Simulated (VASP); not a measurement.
# TaC (Fm-3m) in VASP: settings compared

Aim: see how the results for TaC move with the level of theory and the settings. Levels: PBE, PBE+D3(BJ), PBEsol. Tasks: relaxation of cell and atoms.

All numbers are computed with VASP 6.6.1; they aren't measurements. Logs are shortened: lines on timing, memory, paths and dates and some standing lists are left out, and cuts for length are marked.

## Step 1: The crystal as given

Symmetry: Fm-3m, No. 225, cubic system. The conventional cell has a = 4.468 Å, b = 4.468 Å, c = 4.468 Å, α = 90.00°, β = 90.00°, γ = 90.00°. Ta (site symmetry m-3m) has 6 C at 2.23 Å as nearest neighbours. C (site symmetry m-3m) has 6 Ta at 2.23 Å as nearest neighbours.

The cell is a database's computed one.

## Step 2: Relaxation of cell and atoms, PBE

Input file INCAR:

```
PREC = Accurate ; ENCUT = 600
EDIFF = 1E-7 ; ISMEAR = 0
SIGMA = 0.1 ; LREAL = F
LASPH = T ; NELM = 100
ALGO = Normal ; ISIF = 3
LWAVE = F ; LCHARG = F
GGA = PE ; IBRION = 2
NSW = 90 ; EDIFFG = -0.005
```

Input file KPOINTS:

```
regular mesh
0
Gamma
  16 16 16
```

Input file POSCAR:

```
TaC
1.0
    0.0000000000      2.2338976900      2.2338976900
    2.2338976900      0.0000000000      2.2338976900
    2.2338976900      2.2338976900      0.0000000000
Ta C
1 1
Direct
    0.0000000000      0.0000000000      0.0000000000
    0.5000000000      0.5000000000      0.5000000000
```

Potentials or basis: VASP PAW PBE potentials, release 64 (Ta_pv, C).

On the command line:

```sh
cat potpaw_PBE.64/Ta_pv/POTCAR potpaw_PBE.64/C/POTCAR > POTCAR
mpirun -np 1 vasp_std > vasp.out
```

OUTCAR:

```text
PREC = Accurate
   ENCUT = 600
   EDIFF = 1E-7
   ISMEAR = 0
   LREAL = F
   LASPH = T
   NELM = 100
   ISIF = 3
   GGA = PE
   IBRION = 2
   NSW = 90
   EDIFFG = -0.005

 ion  position               nearest neighbor table
   1  0.000  0.000  0.000-   2 2.23   2 2.23   2 2.23   2 2.23   2 2.23   2 2.23
   2  0.500  0.500  0.500-   1 2.23   1 2.23   1 2.23   1 2.23   1 2.23   1 2.23

  LATTYP: Found a face centered cubic cell.
 ALAT       =     4.4677953800

  Lattice vectors:

 A1 = (   0.0000000000,   2.2338976900,   2.2338976900)
 A2 = (   2.2338976900,   0.0000000000,   2.2338976900)
 A3 = (   2.2338976900,   2.2338976900,   0.0000000000)

Analysis of symmetry for initial positions (statically):
=====================================================================
 Subroutine PRICEL returns:
 Original cell was already a primitive cell.

 Routine SETGRP: Setting up the symmetry group for a
 face centered cubic supercell.

 Subroutine GETGRP returns: Found 48 space group operations
 (whereof 48 operations were pure point group operations)
 out of a pool of 48 trial point group operations.

The static configuration has the point symmetry O_h .

Analysis of symmetry for dynamics (positions and initial velocities):
=====================================================================
 Subroutine PRICEL returns:
 Original cell was already a primitive cell.

 Routine SETGRP: Setting up the symmetry group for a
 face centered cubic supercell.

 Subroutine GETGRP returns: Found 48 space group operations
 (whereof 48 operations were pure point group operations)
 out of a pool of 48 trial point group operations.

The dynamic configuration has the point symmetry O_h .

 Subroutine INISYM returns: Found 48 space group operations
 (whereof 48 operations are pure point group operations),
 and found     1 'primitive' translations

----------------------------------------------------------------------------------------

                                     Primitive cell

  volume of cell :      22.2956

  direct lattice vectors                    reciprocal lattice vectors
     0.000000000  2.233897690  2.233897690    -0.223824037  0.223824037  0.223824037
     2.233897690  0.000000000  2.233897690     0.223824037 -0.223824037  0.223824037
     2.233897690  2.233897690  0.000000000     0.223824037  0.223824037 -0.223824037

  length of vectors
     3.159208410  3.159208410  3.159208410     0.387674605  0.387674605  0.387674605

  position of ions in fractional coordinates (direct lattice)
     0.000000000  0.000000000  0.000000000
     0.500000000  0.500000000  0.500000000

  ion indices of the primitive-cell ions
   primitive index   ion index
                 1           1
                 2           2

----------------------------------------------------------------------------------------

 KPOINTS: regular mesh

Automatic generation of k-mesh.
 Grid dimensions read from file:
 generate k-points for:   16   16   16

 Generating k-lattice:

  Cartesian coordinates                     Fractional coordinates (reciprocal lattice)
    -0.013989002  0.013989002  0.013989002     0.062500000  0.000000000  0.000000000
     0.013989002 -0.013989002  0.013989002     0.000000000  0.062500000  0.000000000
     0.013989002  0.013989002 -0.013989002     0.000000000  0.000000000  0.062500000

  Length of vectors
     0.024229663  0.024229663  0.024229663

  Shift w.r.t. Gamma in fractional coordinates (k-lattice)
     0.000000000  0.000000000  0.000000000

 Subroutine IBZKPT returns following result:
 ===========================================

 Found    145 irreducible k-points:

 Following reciprocal coordinates:
            Coordinates               Weight
  0.000000  0.000000  0.000000      1.000000
  0.062500  0.000000  0.000000      8.000000
  0.125000  0.000000  0.000000      8.000000
  0.187500  0.000000  0.000000      8.000000
  0.250000  0.000000  0.000000      8.000000
  0.312500  0.000000  0.000000      8.000000
[... 16 lines left out ...]
 -0.125000  0.062500  0.000000     24.000000
 -0.062500  0.062500  0.000000     12.000000
 [... further k-points ...]
   k-points           NKPTS =    145   k-points in BZ     NKDIM =    145   number of bands    NBANDS=     11
   number of dos      NEDOS =    301   number of ions     NIONS =      2
   total plane-waves  NPLWV =  21952
   dimension x,y,z NGX =    28 NGY =   28 NGZ =   28
   dimension x,y,z NGXF=    56 NGYF=   56 NGZF=   56
   ions per type =               1   1
   NGX,Y,Z   is equivalent  to a cutoff of  14.73, 14.73, 14.73 a.u.
   NGXF,Y,Z  is equivalent  to a cutoff of  29.47, 29.47, 29.47 a.u.
 SYSTEM =  unknown system
   PREC   = accura    normal or accurate (medium, high low for compatibility)
   ISTART =      0    job   : 0-new  1-cont  2-samecut
   ICHARG =      2    charge: 1-file 2-atom 10-const
   ISPIN  =      1    spin polarized calculation?
   LNONCOLLINEAR =      F non collinear calculations
   LSORBIT =      F    spin-orbit coupling
   LASPH  =      T    aspherical Exc in radial PAW
   ENCUT  =  600.0 eV  44.10 Ry    6.64 a.u.   6.31  6.31  6.31*2*pi/ulx,y,z
   NELM   =    100;   NELMIN=  2; NELMDL= -5     # of ELM steps
   EDIFF  = 0.1E-06   stopping-criterion for ELM
   LREAL  =      F    real-space projection
   EDIFFG = -.5E-02   stopping-criterion for IOM
   NSW    =     90    number of steps for IOM
   IBRION =      2    ionic relax: 0-MD 1-quasi-New 2-CG
   NFREE  =      1    steps in history (QN), initial steepest desc. (CG)
   ISIF   =      3    stress and relaxation
   ISYM   =      2    0-nonsym 1-usesym 2-fastsym
   POTIM  = 0.5000    time-step for ionic-motion
   TEBEG  =    0.0;   TEEND  =   0.0 temperature during run
   PSTRESS=    0.0 pullay stress
   NELECT =      15.0000    total number of electrons
   NUPDOWN=      -1.0000    fix difference up-down
   EMIN   =  10.00;   EMAX   =-10.00  energy-range for DOS
   EFERMI =   0.00;   METHOD = LEGACY
   ISMEAR =     0;   SIGMA  =   0.10  broadening in eV -4-tet -1-fermi 0-gaus
   EFERMI_NEDOS =   21; number of points for ismear=-14 and -15
   IALGO  =     38    algorithm
   IMIX   =      4    mixing-type and parameters
     AMIX     =   0.40;   BMIX     =  1.00
     AMIX_MAG =   1.60;   BMIX_MAG =  1.00
  volume/ion in A,a.u.               =      11.15        75.23
  Fermi-wavevector in a.u.,A,eV,Ry     =   1.434494  2.710800 27.997689  2.057772
  Thomas-Fermi vector in A             =   2.553896
   LORBIT       =      0    0 simple, 1 ext, 2 COOP (PROOUT), +10 PAW based schemes
   GGA     = PE    functional components
   LHFCALC =     F    Hartree Fock is set to
   AEXX    =    0.0000 exact exchange contribution
   IVDW    =     0    specifies the selected vdW correction
   LEPSILON=     F    determine dielectric tensor
   LRPA    =     F    only Hartree local field effects (RPA)
 conjugate gradient relaxation of ions
 non-spin polarized calculation
 Gauss-broadening in eV      SIGMA  =   0.10
  energy-cutoff  :      600.00
  volume of cell :       22.30
 maximum number of plane-waves:       757
 NGX is ok and might be reduce to    28
   NGX = 13   NGY = 13   NGZ = 13

--------------------------------------- Ionic step        1  -------------------------------------------

 number of electron      15.0000000 magnetization

 Free energy of the ion-electron system (eV)
  ---------------------------------------------------
  ext. energy  EPLUGINS =         0.00000000
  ---------------------------------------------------
  free energy    TOTEN  =       -22.20768097 eV

  energy without entropy =      -22.20603964  energy(sigma->0) =      -22.20686031

------------------------ aborting loop because EDIFF is reached ----------------------------------------

  FORCE on cell =-STRESS in cart. coord.  units (eV):
  Direction    XX          YY          ZZ          XY          YZ          ZX
  --------------------------------------------------------------------------------------
  -------------------------------------------------------------------------------------
  Total        0.3156382      0.3156382      0.3156382     -0.0000000     -0.0000000      0.0000000
  in kB       22.6819436     22.6819436     22.6819436     -0.0000000     -0.0000000      0.0000000
  external PRESSURE =      22.6819436 kB  Pullay stress =       0.0000000 kB
[... 57 lines left out ...]
  energy  without entropy=      -22.2013769620  energy(sigma->0) =      -22.20222141

--------------------------------------- Ionic step        3  -------------------------------------------

 number of electron      15.0000001 magnetization

 Free energy of the ion-electron system (eV)
  ---------------------------------------------------
  ext. energy  EPLUGINS =         0.00000000
  ---------------------------------------------------
  free energy    TOTEN  =       -22.20875269 eV

  energy without entropy =      -22.20709743  energy(sigma->0) =      -22.20792506

 E-fermi :   8.2205     XC(G=0): -13.1222

 val. band max:        8.1945053313   @ k =   0.4375   0.1875   0.0625
 cond. band min:       8.2408301959   @ k =   0.1250   0.0625   0.0000
 fundamental gap:      0.0463248646
 Fermi energy:         8.2204628334

 k-point     1 :       0.0000    0.0000    0.0000
  band No.  band energies     occupation
      1     -26.8767      2.00000
      2     -26.8767      2.00000
      3     -26.8767      2.00000
      4      -6.4701      2.00000
      5       6.9342      2.00000
      6       6.9342      2.00000
      7       6.9342      2.00000
      8       7.7705      2.00000
      9       7.7705      2.00000
     10       7.7705      2.00000
     11       8.8765      0.00000
[... 309 lines left out ...]
 k-point    24 :      -0.0625    0.0625    0.0000
  band No.  band energies     occupation
      1     -26.9413      2.00000
      2     -26.8950      2.00000
      3     -26.8789      2.00000
      4      -6.1857      2.00000
      5       5.8200      2.00000
      6       6.0170      2.00000
      7       6.1397      2.00000
      8       7.0998      2.00000
      9       7.9828      1.99922
     10       8.5599      0.00000
     11       9.8306      0.00000

 [... further k-points ...]

------------------------ aborting loop because EDIFF is reached ----------------------------------------

  FORCE on cell =-STRESS in cart. coord.  units (eV):
  Direction    XX          YY          ZZ          XY          YZ          ZX
  --------------------------------------------------------------------------------------
  -------------------------------------------------------------------------------------
  Total        0.0000653      0.0000653      0.0000653      0.0000000      0.0000000      0.0000000
  in kB        0.0046626      0.0046626      0.0046626      0.0000000      0.0000000      0.0000000
  external PRESSURE =       0.0046626 kB  Pullay stress =       0.0000000 kB
[... 17 lines left out ...]
  FREE ENERGIE OF THE ION-ELECTRON SYSTEM (eV)
  ---------------------------------------------------
  free  energy   TOTEN  =       -22.2087526924 eV

  energy  without entropy=      -22.2070974287  energy(sigma->0) =      -22.20792506

 reached required accuracy - stopping structural energy minimisation
```

Run time: 64 s. Hardware: 1 thread of AMD EPYC 9R14 (Zen 4), shared host; peak memory 0.17 GiB.

Results:

| Item | Value |
| --- | --- |
| Free energy | -22.2088 eV |
| Relaxed volume | 11.22 Å³/atom |
| Relaxed cell | a = 3.166 Å, b = 3.166 Å, c = 3.166 Å, α = 60.00°, β = 60.00°, γ = 60.00° |
| Space group after relaxing (to 0.05 Å) | Fm-3m (No. 225) |
| Energy gained by relaxing | 0.5 meV/atom |
| Ionic steps | 3 |
| Pressure after relaxing | 0.0 GPa |
| Band gap on the k mesh | none (metal or under the smearing width) |

Step by step:
```tsv
step	energy change (eV)	largest force (eV/Å)	pressure (GPa)	volume (Å³)
1	0.0000	0.0000	2.27	22.30
2	0.0046	0.0000	-4.99	22.81
3	-0.0011	0.0000	0.00	22.45
```

Final structure:
```
CELL_PARAMETERS angstrom
0.00000 2.23903 2.23903
2.23903 0.00000 2.23903
2.23903 2.23903 0.00000
ATOMIC_POSITIONS crystal
Ta 0.00000 0.00000 0.00000
C 0.50000 0.50000 0.50000
```

Levels at points of the mesh, in eV from the Fermi level:
```
           k point  band 6  band 7  band 8  band 9  band 10  band 11
(0.00, 0.00, 0.00)   -1.29   -1.29   -0.45   -0.45    -0.45     0.66
(0.50, 0.00, 0.00)   -5.38   -5.38    2.68    2.68     3.64     5.37
(0.50, 0.50, 0.00)   -4.44   -1.75   -1.75    2.57     4.02     4.02
```

The run has no spin-orbit coupling, so splittings on Ta are missing.

## Step 3: Relaxation of cell and atoms, PBE+D3(BJ)

Changes to INCAR since step 2:

```diff
@@ -6,3 +6,4 @@
 LWAVE = F ; LCHARG = F
-GGA = PE ; IBRION = 2
-NSW = 90 ; EDIFFG = -0.005
+GGA = PE ; IVDW = 12
+IBRION = 2 ; NSW = 90
+EDIFFG = -0.005
```

KPOINTS is that of step 2.

POSCAR is that of step 2.

Potentials or basis: VASP PAW PBE potentials, release 64 (Ta_pv, C).

On the command line:

```sh
cat potpaw_PBE.64/Ta_pv/POTCAR potpaw_PBE.64/C/POTCAR > POTCAR
mpirun -np 1 vasp_std > vasp.out
```

Run time: 70 s. Hardware: 1 thread of AMD EPYC 9R14 (Zen 4), shared host; peak memory 0.18 GiB.

The run converged. Its results:

| Item | Value |
| --- | --- |
| Free energy | -23.1237 eV |
| Relaxed volume | 11.00 Å³/atom |
| Relaxed cell | a = 3.145 Å, b = 3.145 Å, c = 3.145 Å, α = 60.00°, β = 60.00°, γ = 60.00° |
| Space group after relaxing (to 0.05 Å) | Fm-3m (No. 225) |
| Energy gained by relaxing | 2.2 meV/atom |
| Ionic steps | 3 |
| Pressure after relaxing | 0.0 GPa |
| Band gap on the k mesh | none (metal or under the smearing width) |
| Dispersion energy per atom | -0.462 eV |

Step by step:
| step | energy change (eV) | largest force (eV/Å) | pressure (GPa) | volume (Å³) |
| --- | --- | --- | --- | --- |
| 1 | 0.0000 | 0.0000 | -4.58 | 22.30 |
| 2 | 0.0209 | 0.0000 | 11.87 | 21.28 |
| 3 | -0.0045 | 0.0000 | -0.04 | 21.99 |

Final structure:
```cif
data_structure
_symmetry_space_group_name_H-M 'P 1'
_symmetry_Int_Tables_number 1
_cell_length_a 3.1448
_cell_length_b 3.1448
_cell_length_c 3.1448
_cell_angle_alpha 60.000
_cell_angle_beta 60.000
_cell_angle_gamma 60.000
_cell_volume 21.99
loop_
_atom_site_label
_atom_site_type_symbol
_atom_site_fract_x
_atom_site_fract_y
_atom_site_fract_z
_atom_site_occupancy
Ta1 Ta 0.00000 0.00000 0.00000 1
C1 C 0.50000 0.50000 0.50000 1
```

Levels at points of the mesh, in eV from the Fermi level:
```tsv
k point	band 4	band 5	band 6	band 7	band 8	band 9	band 10	band 11
(0.00, 0.00, 0.00)	-14.83	-1.32	-1.32	-1.32	-0.46	-0.46	-0.46	0.68
(0.50, 0.00, 0.00)	-10.35	-8.75	-5.49	-5.49	2.77	2.77	3.76	5.44
(0.50, 0.50, 0.00)	-12.73	-4.60	-4.56	-1.75	-1.75	2.66	4.15	4.15
```

Caveat: pairwise dispersion overbinds metals, which lowers pressure and volume.

(Part 1 of 2 ends here.)

The «fundamental gap» in VASP's log is the distance between the sampled levels on either side of the Fermi energy, which even a metal has on a finite mesh.
